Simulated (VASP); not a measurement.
# NaI: a GW gap and what it depends on

How far does the GW correction to the gap of NaI depend on the settings? The starting structure is a measured crystal structure from the Crystallography Open Database. Cell and atoms stay as given.

Program: VASP 6.6.1. Level of theory: GW on LDA orbitals, with plane waves and PAW data sets made for GW. Results are calculated unless marked as measured.

### 1. The structure

Symmetry: Fm-3m, No. 225, cubic system. The conventional cell has a = 6.473 Å, b = 6.473 Å, c = 6.473 Å, α = 90.00°, β = 90.00°, γ = 90.00°. Nearest to I lie 6 Na at 3.24 Å. Nearest to Na lie 6 I at 3.24 Å. Farther neighbours and most contacts between anions are not listed.

### 2. G0W0 (response cutoff 100 eV, 3×3×3 mesh)

It reads the orbitals and their derivatives (WAVECAR and WAVEDER) of a run with the empty bands, which follows a ground-state run; neither is shown.

INCAR reads:

```
SYSTEM = NaI
PREC = Accurate
ENCUT = 400
ISMEAR = 0
SIGMA = 0.01
LREAL = .FALSE.
GGA = CA
NBANDS = 156
ALGO = EVGW0
NELMGW = 1
ENCUTGW = 100
NOMEGA = 40
PRECFOCK = Fast
NBANDSGW = 16
LWAVE = .FALSE.
LCHARG = .FALSE.
```

POSCAR reads:

```
NaI
1.0
    0.0000000000      3.2364000000      3.2364000000
    3.2364000000      0.0000000000      3.2364000000
    3.2364000000      3.2364000000      0.0000000000
I Na
1 1
Direct
    0.5000000000      0.5000000000      0.5000000000
    0.0000000000      0.0000000000      0.0000000000
```

KPOINTS reads:

```
Automatic mesh
0
Gamma
3 3 3
0 0 0
```

The projector-augmented-wave data sets are I_GW and Na_sv_GW (LDA family, release 64).

The run is started by

```
$ mpirun -np 4 vasp_std
```

What it wrote:

```text
[banner, memory and clock lines left out]
running    4 mpi-ranks, on    1 nodes
 distrk:  each k-point on    4 cores,    1 groups
 distr:  one band on    1 cores,    4 groups

 POSCAR found type information on POSCAR I Na
 POSCAR found :  2 types and       2 ions
|                                                                             |
|           W    W    AA    RRRRR   N    N  II  N    N   GGGG   !!!           |
|           W    W   A  A   R    R  NN   N  II  NN   N  G    G  !!!           |
|           W    W  A    A  R    R  N N  N  II  N N  N  G       !!!           |
|           W WW W  AAAAAA  RRRRR   N  N N  II  N  N N  G  GGG   !            |
|           WW  WW  A    A  R   R   N   NN  II  N   NN  G    G                |
|           W    W  A    A  R    R  N    N  II  N    N   GGGG   !!!           |
|                                                                             |
|     The default for ENCUTGWSOFT is different in this version of VASP.       |
|     please manually set ENCUTGWSOFT =100 in the INCAR file.                 |
|                                                                             |

 LDA part: xc-table for (Slater(with rela. corr.)+CA(PZ))
 , standard interpolation
 found WAVECAR, reading the header
 POSCAR, INCAR and KPOINTS ok, starting setup
 FFT: planning ... GRIDC
 FFT: planning ... GRID_SOFT
 FFT: planning ... GRID
 reading WAVECAR
 the WAVECAR file was read successfully
 initial charge from wavefunction
 available memory per node:    112.35 GB, setting MAXMEM to    115049

 The Fermi energy was updated, please check that it is located mid-gap
 values below the HOMO (VB) or above the LUMO (CB) will cause erroneous energies
 E-fermi :   2.3046

 calculate exact exchange contribution
 the WAVEDER file was read successfully
energies w=
    0.000    0.000    1.392    0.000    2.777    0.000    4.147    0.000
    5.497    0.000    6.821    0.000    8.119    0.000    9.388    0.000
   10.630    0.000   11.847    0.000   13.043    0.000   14.220    0.000
   15.384    0.000   16.541    0.000   17.696    0.000   18.856    0.000
   20.028    0.000   21.219    0.000   22.439    0.000   23.696    0.000
   25.002    0.000   26.370    0.000   27.813    0.000   29.351    0.000
   31.004    0.000   32.800    0.000   34.770    0.000   36.957    0.000
   39.414    0.000   42.214    0.000   45.451    0.000   49.257    0.000
   53.820    0.000   59.410    0.000   66.443    0.000   75.579    0.000
   87.935    0.000  105.574    0.000  132.750    0.000  179.888    0.000
 responsefunction array rank=     172
 LDA part: xc-table for (Slater(with rela. corr.)+CA(PZ))
 , standard interpolation

 min. memory requirement per mpi rank    101.9 MB, per node    407.5 MB

 allocating  10 responsefunctions rank=   172
 shmem allocating  40 responsefunctions rank=   172
 response function shared by NCSHMEM nodes    1
 Doing           10  frequencies on each core in blocks of           40
NQ=   1    0.0000    0.0000    0.0000,
|.........|.........|.........|.........|.........|.........|.........|.........
 performed         83000 updates of chi_q(r,r)
[... 10 lines left out ...]
|.........|.........|.........|.........|.........|.........|.........|.........
 performed        607000 updates of chi_q(r,r)
 total number of BLAS operations        116.35 Gflops
 resolving degeneracies of screened two electron integrals

 calculate QP shifts <psi_nk| G(iteration)W_0 |psi_nk>: iteration 1
 entering main loop
```

The job ended after 24 s (4 MPI ranks of Intel Xeon Platinum 8259CL at 2.50GHz (Skylake/Cascade Lake), shared host; peak memory 0.67 GiB; 75 s of CPU time).

The logs omit lines about the potential files and the build; timing stands in the text.

Parts of OUTCAR (step 2):

```text
ion  position               nearest neighbor table
   1  0.500  0.500  0.500-
   2  0.000  0.000  0.000-

  LATTYP: Found a face centered cubic cell.
 ALAT       =     6.4728000000

 Subroutine GETGRP returns: Found 48 space group operations
 (whereof 48 operations were pure point group operations)

The static configuration has the point symmetry O_h .

 Found      4 irreducible k-points:

   k-points           NKPTS =      4   k-points in BZ     NKDIM =     27   number of bands    NBANDS=    156

   dimension x,y,z NGX =    30 NGY =   30 NGZ =   30
   dimension x,y,z NGXF=    60 NGYF=   60 NGZF=   60

   ENCUT  =  400.0 eV  29.40 Ry    5.42 a.u.   7.46  7.46  7.46*2*pi/ulx,y,z

   NELECT =      16.0000    total number of electrons

  energy-cutoff  :      400.00
  volume of cell :       67.80
      direct lattice vectors                 reciprocal lattice vectors
     0.000000000  3.236400000  3.236400000    -0.154492646  0.154492646  0.154492646
     3.236400000  0.000000000  3.236400000     0.154492646 -0.154492646  0.154492646
     3.236400000  3.236400000  0.000000000     0.154492646  0.154492646 -0.154492646

 k-points in reciprocal lattice and weights: Automatic mesh
   0.00000000  0.00000000  0.00000000       0.037
   0.33333333  0.00000000  0.00000000       0.296
   0.33333333  0.33333333  0.00000000       0.222
  -0.33333333  0.33333333  0.00000000       0.444

 E-fermi :   2.3046

 QP shifts <psi_nk| G(iteration)W_0 |psi_nk>: iteration 1
 for sc-GW calculations column KS-energies equals QP-energies in previous step
 and V_xc(KS)=  KS-energies - (<T + V_ion + V_H > + <T+V_H+V_ion>^1  + <V_x>^1)
 k-point   1 :       0.0000    0.0000    0.0000
  band No.  KS-energies  QP-energies   sigma(KS)   V_xc(KS)     V^pw_x(r,r')   Z            occupation Imag(sigma)
    ...
      5     -10.4302     -11.5814     -13.7139     -12.1732     -18.9249       0.7472       2.0000       1.7054
      6       0.6458      -0.5461     -12.9721     -11.4631     -14.3692       0.7899       2.0000       0.2628
      7       0.6458      -0.5461     -12.9721     -11.4631     -14.3692       0.7899       2.0000       0.2628
      8       0.6458      -0.5461     -12.9721     -11.4631     -14.3692       0.7899       2.0000       0.2628
      9       3.9634       5.0023      -6.6674      -7.9334      -3.5602       0.8207       0.0000      -0.2558
     10       8.4458       9.3301      -6.2989      -7.3944      -2.8790       0.8072       0.0000      -0.3188
     11       8.4458       9.3301      -6.2989      -7.3944      -2.8790       0.8072       0.0000      -0.3188
     12       8.4458       9.3301      -6.2989      -7.3944      -2.8790       0.8072       0.0000      -0.3188
    ...

 k-point   2 :       0.3333    0.0000    0.0000
  band No.  KS-energies  QP-energies   sigma(KS)   V_xc(KS)     V^pw_x(r,r')   Z            occupation Imag(sigma)
    ...
      5     -10.1969     -11.2876     -13.8842     -12.4122     -19.0339       0.7410       2.0000       1.6405
      6      -1.1837      -2.5001     -11.6773      -9.9858     -13.3279       0.7783       2.0000       0.3355
      7       0.4252      -0.7923     -12.7922     -11.2470     -14.2177       0.7879       2.0000       0.2689
      8       0.4252      -0.7923     -12.7922     -11.2470     -14.2177       0.7879       2.0000       0.2689
      9       5.4801       6.4031      -6.5367      -7.6710      -3.3823       0.8137       0.0000      -0.2734
     10       8.1797       9.1607      -6.8342      -8.0533      -3.4117       0.8046       0.0000      -0.3230
     11       8.1797       9.1607      -6.8342      -8.0533      -3.4117       0.8046       0.0000      -0.3230
     12       8.4205       9.5103      -7.5878      -8.9540      -3.9550       0.7977       0.0000      -0.3760
    ...

 k-point   3 :       0.3333    0.3333    0.0000
  band No.  KS-energies  QP-energies   sigma(KS)   V_xc(KS)     V^pw_x(r,r')   Z            occupation Imag(sigma)
    ...
      5     -10.1342     -11.2108     -13.9014     -12.4538     -19.0341       0.7437       2.0000       1.6255
      6      -1.0138      -2.3285     -11.7969     -10.1080     -13.4298       0.7784       2.0000       0.3258
      7       0.0460      -1.2003     -12.5820     -10.9858     -14.0718       0.7808       2.0000       0.2830
      8       0.0460      -1.2003     -12.5820     -10.9858     -14.0718       0.7808       2.0000       0.2830
      9       5.4496       6.4865      -7.0017      -8.2789      -3.7909       0.8119       0.0000      -0.2733
     10       6.3687       7.1234      -5.8625      -6.7906      -2.6889       0.8132       0.0000      -0.2801
     11       8.6192       9.6703      -7.3205      -8.6361      -3.7064       0.7989       0.0000      -0.3790
     12      10.4698      11.5127      -7.0979      -8.4077      -3.2521       0.7961       0.0000      -0.4509
    ...

 k-point   4 :      -0.3333    0.3333    0.0000
  band No.  KS-energies  QP-energies   sigma(KS)   V_xc(KS)     V^pw_x(r,r')   Z            occupation Imag(sigma)
    ...
      5     -10.0483     -11.1119     -13.9690     -12.5497     -19.0812       0.7494       2.0000       1.6034
      6      -0.9776      -2.2921     -11.7970     -10.1131     -13.4167       0.7806       2.0000       0.3242
      7      -0.8504      -2.1858     -11.9530     -10.2478     -13.5842       0.7832       2.0000       0.3204
      8       0.1285      -1.1123     -12.6081     -11.0223     -14.0805       0.7824       2.0000       0.2796
      9       5.9845       6.9502      -6.6529      -7.8409      -3.4168       0.8129       0.0000      -0.2825
     10       7.5591       8.5671      -7.3717      -8.6273      -3.9591       0.8028       0.0000      -0.3253
     11       8.6289       9.5488      -7.0720      -8.2236      -3.5437       0.7988       0.0000      -0.3634
     12       9.1790      10.2547      -7.2744      -8.6211      -3.6569       0.7987       0.0000      -0.3724
    ...
```

G0W0 (response cutoff 100 eV, 3×3×3 mesh): the quasiparticle gap on this mesh is 5.548 eV, +2.231 eV from the LDA gap on the same points, with 156 bands.

### 3. G0W0 (response cutoff 160 eV, 3×3×3 mesh)

It reads the orbitals and their derivatives (WAVECAR and WAVEDER) of a run with the empty bands, which follows a ground-state run; neither is shown.

INCAR: that of step 2 with these lines changed.

```diff
@@ -7,6 +7,6 @@
 GGA = CA
-NBANDS = 156
+NBANDS = 312
 ALGO = EVGW0
 NELMGW = 1
-ENCUTGW = 100
+ENCUTGW = 160
 NOMEGA = 40
```

POSCAR is that of step 2.

KPOINTS is that of step 2.

The run is started by

```
$ mpirun -np 4 vasp_std
```

What it wrote:

```text
[banner, memory and clock lines left out]
running    4 mpi-ranks, on    1 nodes
[...]
|                                                                             |
|           W    W    AA    RRRRR   N    N  II  N    N   GGGG   !!!           |
|           W    W   A  A   R    R  NN   N  II  NN   N  G    G  !!!           |
|           W    W  A    A  R    R  N N  N  II  N N  N  G       !!!           |
|           W WW W  AAAAAA  RRRRR   N  N N  II  N  N N  G  GGG   !            |
|           WW  WW  A    A  R   R   N   NN  II  N   NN  G    G                |
|           W    W  A    A  R    R  N    N  II  N    N   GGGG   !!!           |
|                                                                             |
|     The default for ENCUTGWSOFT is different in this version of VASP.       |
|     please manually set ENCUTGWSOFT =160 in the INCAR file.                 |
|                                                                             |

 LDA part: xc-table for (Slater(with rela. corr.)+CA(PZ))
[...]
min. memory requirement per mpi rank    191.6 MB, per node    766.3 MB

 allocating  10 responsefunctions rank=   332
 shmem allocating  40 responsefunctions rank=   332
 response function shared by NCSHMEM nodes    1
 Doing           10  frequencies on each core in blocks of           40
NQ=   1    0.0000    0.0000    0.0000,
|.........|.........|.........|.........|.........|.........|.........|.........
 performed        171000 updates of chi_q(r,r)
[... 7 lines left out ...]
 performed        852000 updates of chi_q(r,r)
 total number of BLAS operations        678.88 Gflops
NQ=   4   -0.3333    0.3333    0.0000,
|.........|.........|.........|.........|.........|.........|.........|.........
 performed       1232000 updates of chi_q(r,r)
 total number of BLAS operations        969.85 Gflops
 resolving degeneracies of screened two electron integrals

 calculate QP shifts <psi_nk| G(iteration)W_0 |psi_nk>: iteration 1
 entering main loop
[key lines of the parts left out:]
E-fermi :   2.3046
```

Wall time 50 s (4 MPI ranks); peak memory 1.1 GiB; 2.7 min of CPU time.

Parts of OUTCAR (step 3):

```text
 QP shifts <psi_nk| G(iteration)W_0 |psi_nk>: iteration 1
 for sc-GW calculations column KS-energies equals QP-energies in previous step
 and V_xc(KS)=  KS-energies - (<T + V_ion + V_H > + <T+V_H+V_ion>^1  + <V_x>^1)
 k-point   1 :       0.0000    0.0000    0.0000
  band No.  KS-energies  QP-energies   sigma(KS)   V_xc(KS)     V^pw_x(r,r')   Z            occupation Imag(sigma)
    ...
      5     -10.4302     -11.8184     -14.0416     -12.1732     -18.9249       0.7430       2.0000       1.6881
      6       0.6458      -0.7561     -13.2405     -11.4631     -14.3692       0.7887       2.0000       0.2598
      7       0.6458      -0.7561     -13.2405     -11.4631     -14.3692       0.7887       2.0000       0.2598
      8       0.6458      -0.7561     -13.2405     -11.4631     -14.3692       0.7887       2.0000       0.2598
      9       3.9634       4.9158      -6.7725      -7.9334      -3.5602       0.8204       0.0000      -0.2548
     10       8.4458       9.2762      -6.3656      -7.3944      -2.8790       0.8071       0.0000      -0.3186
     11       8.4458       9.2762      -6.3656      -7.3944      -2.8790       0.8071       0.0000      -0.3186
     12       8.4458       9.2762      -6.3656      -7.3944      -2.8790       0.8071       0.0000      -0.3186
    ...

[... 1 part as in an earlier step ...]

[... 2 further parts left out ...]
[key lines of the parts left out:]
E-fermi :   2.3046
```

G0W0 (response cutoff 160 eV, 3×3×3 mesh): the quasiparticle gap on this mesh is 5.672 eV, +2.354 eV from the LDA gap on the same points, with 312 bands.

### 4. G0W0 (response cutoff 240 eV, 3×3×3 mesh)

It reads the orbitals and their derivatives (WAVECAR and WAVEDER) of a run with the empty bands, which follows a ground-state run; neither is shown.

INCAR: that of step 3 with these lines changed.

```diff
@@ -7,6 +7,6 @@
 GGA = CA
-NBANDS = 312
+NBANDS = 576
 ALGO = EVGW0
 NELMGW = 1
-ENCUTGW = 160
+ENCUTGW = 240
 NOMEGA = 40
```

POSCAR is that of step 3.

KPOINTS is that of step 3.

The run is started by

```
$ mpirun -np 4 vasp_std
```

What it wrote:

```text
[banner, memory and clock lines left out]
running    4 mpi-ranks, on    1 nodes
[...]
|                                                                             |
|           W    W    AA    RRRRR   N    N  II  N    N   GGGG   !!!           |
|           W    W   A  A   R    R  NN   N  II  NN   N  G    G  !!!           |
|           W    W  A    A  R    R  N N  N  II  N N  N  G       !!!           |
|           W WW W  AAAAAA  RRRRR   N  N N  II  N  N N  G  GGG   !            |
|           WW  WW  A    A  R   R   N   NN  II  N   NN  G    G                |
|           W    W  A    A  R    R  N    N  II  N    N   GGGG   !!!           |
|                                                                             |
|     The default for ENCUTGWSOFT is different in this version of VASP.       |
|     please manually set ENCUTGWSOFT =240 in the INCAR file.                 |
|                                                                             |

 LDA part: xc-table for (Slater(with rela. corr.)+CA(PZ))
[...]
min. memory requirement per mpi rank    411.2 MB, per node   1644.7 MB

 allocating  10 responsefunctions rank=   580
 shmem allocating  40 responsefunctions rank=   580
 response function shared by NCSHMEM nodes    1
 Doing           10  frequencies on each core in blocks of           40
NQ=   1    0.0000    0.0000    0.0000,
|.........|.........|.........|.........|.........|.........|.........|.........
 performed        319000 updates of chi_q(r,r)
 total number of BLAS operations        736.16 Gflops
NQ=   2    0.3333    0.0000    0.0000,
|.........|.........|.........|.........|.........|.........|.........|.........
 performed        988000 updates of chi_q(r,r)
 total number of BLAS operations       2518.82 Gflops
NQ=   3    0.3333    0.3333    0.0000,
|.........|.........|.........|.........|.........|.........|.........|.........
 performed       1583000 updates of chi_q(r,r)
 total number of BLAS operations       4099.63 Gflops
NQ=   4   -0.3333    0.3333    0.0000,
|.........|.........|.........|.........|.........|.........|.........|.........
 performed       2289000 updates of chi_q(r,r)
 total number of BLAS operations       5948.02 Gflops
 resolving degeneracies of screened two electron integrals

 calculate QP shifts <psi_nk| G(iteration)W_0 |psi_nk>: iteration 1
 entering main loop
[key lines of the parts left out:]
E-fermi :   2.3046
```

The job ended after 2.5 min (4 MPI ranks; peak memory 2 GiB; 7.9 min of CPU time).

Parts of OUTCAR (step 4):

```text
 QP shifts <psi_nk| G(iteration)W_0 |psi_nk>: iteration 1
 for sc-GW calculations column KS-energies equals QP-energies in previous step
 and V_xc(KS)=  KS-energies - (<T + V_ion + V_H > + <T+V_H+V_ion>^1  + <V_x>^1)
 k-point   1 :       0.0000    0.0000    0.0000
  band No.  KS-energies  QP-energies   sigma(KS)   V_xc(KS)     V^pw_x(r,r')   Z            occupation Imag(sigma)
    ...
      5     -10.4302     -11.9743     -14.2594     -12.1732     -18.9249       0.7402       2.0000       1.6641
      6       0.6458      -0.8528     -13.3645     -11.4631     -14.3692       0.7882       2.0000       0.2636
      7       0.6458      -0.8528     -13.3645     -11.4631     -14.3692       0.7882       2.0000       0.2636
      8       0.6458      -0.8528     -13.3645     -11.4631     -14.3692       0.7882       2.0000       0.2636
      9       3.9634       4.8677      -6.8317      -7.9334      -3.5602       0.8209       0.0000      -0.2563
     10       8.4458       9.2543      -6.3928      -7.3944      -2.8790       0.8073       0.0000      -0.3169
     11       8.4458       9.2543      -6.3928      -7.3944      -2.8790       0.8073       0.0000      -0.3169
     12       8.4458       9.2543      -6.3928      -7.3944      -2.8790       0.8073       0.0000      -0.3169
    ...

[... 1 part as in an earlier step ...]

[... 2 further parts left out ...]
[key lines of the parts left out:]
E-fermi :   2.3046
```

G0W0 (response cutoff 240 eV, 3×3×3 mesh): the quasiparticle gap on this mesh is 5.721 eV, +2.403 eV from the LDA gap on the same points, with 576 bands.

### Correction: the frequency grid was too coarse

VASP gave no warning about it, but the frequency grid of the run of step 3 is coarse. NOMEGA = 40 has to cover frequencies up to 222 eV, and near 10 eV its points are 1.26 eV apart. A coarse grid also brings a wide broadening, because the default CSHIFT goes as OMEGAMAX/NOMEGA, and that shifts the quasiparticle levels.

The cure is more frequencies, with the end of the grid's dense part (OMEGAMAX) set by hand. CSHIFT is fixed as well, or the broadening would change with every grid. After a fresh ground state and empty bands, the GW step runs with these changes:

```diff
-NOMEGA = 40
+NOMEGA = 384
+MAXMEM = 1400
+OMEGAMAX = 30
+CSHIFT = 0.2
```

MAXMEM only caps each rank's memory. Started by `mpirun -np 8 vasp_std`, it gives these band edges in OUTCAR:

```text
 k-point   1 :       0.0000    0.0000    0.0000
  band No.  KS-energies  QP-energies   sigma(KS)   V_xc(KS)     V^pw_x(r,r')   Z            occupation Imag(sigma)
    ...
      8       0.6458      -0.6850     -13.1777     -11.4631     -14.3692       0.7762       2.0000       0.0147
      9       3.9634       4.7963      -6.8791      -7.9334      -3.5602       0.7900       0.0000      -0.0528
```

The series that tests it:

| run | NOMEGA | OMEGAMAX (eV) | CSHIFT (eV) | spacing near 10 eV (eV) | gap (eV) | wall time |
| --- | --- | --- | --- | --- | --- | --- |
| first run | 40 | default | default | 1.26 | 5.672 | 50 s |
| the same again | 40 | default | default | 1.26 | 5.672 | 16 s |
| test | 192 | 30 | 0.4 | 0.30 | 5.497 | 31 s |
| test | 192 | 30 | 0.2 | 0.30 | 5.479 | 31 s |
| rerun | 384 | 30 | 0.2 | 0.15 | 5.481 | 52 s |

Doubling the grid from 192 to 384 points moves the gap by 3 meV. Halving the broadening from 0.4 to 0.2 eV moves it by 19 meV. So the frequency integration is now good to about 0.02 eV. Differences are taken before rounding. The first run was on 4 MPI ranks of Intel Xeon Platinum 8259CL at 2.50GHz (Skylake/Cascade Lake), shared host. The new runs used another build of VASP 6.6.1, on 8 MPI ranks of AMD EPYC (Zen 4) in a virtual machine, shared host.

Each of these GW runs was repeated in this way:

| run | first gap (eV) | rerun (eV) | change (eV) | NOMEGA | last doubling (eV) | wall time, on various hosts |
| --- | --- | --- | --- | --- | --- | --- |
| G0W0 on LDA, 156 bands, ENCUTGW 100 eV (step 2) | 5.548 | 5.373 | -0.175 | 40 → 1536 | 0.000 | 24 s (4 ranks) → 80 s (6 ranks) |
| G0W0 on LDA, 312 bands, ENCUTGW 160 eV (step 3) | 5.672 | 5.481 | -0.191 | 40 → 384 | +0.003 | 50 s (4 ranks) → 52 s (8 ranks) |
| G0W0 on LDA, 576 bands, ENCUTGW 240 eV (step 4) | 5.721 | 5.545 | -0.176 | 40 → 1536 | 0.000 | 2.5 min (4 ranks) → 21 min (16 ranks) |

The coarse grids put every gap too high, by 0.18 to 0.19 eV. The reruns' values replace them. Differences between these gaps change by up to 0.015 eV. Any other number above that rests on the quasiparticle levels is still that of the coarse grid. Convergence in the bands, the response cutoff and the k mesh is a separate matter, which this test doesn't settle.

(Part 1 of 2 ends here.)

[Lines on the potential files, build, host, timing and source positions are cut from VASP's logs without a mark.]

[Logs are printed without paths, hosts, clocks, repeated set-up lines and the standing remarks that a program may print on its own settings, such as how far it seeks lower states.]

[Hosts, paths, dates, database ids (printed as entryN), source tags and the programs' standing remarks are cut or masked in the printed files.]
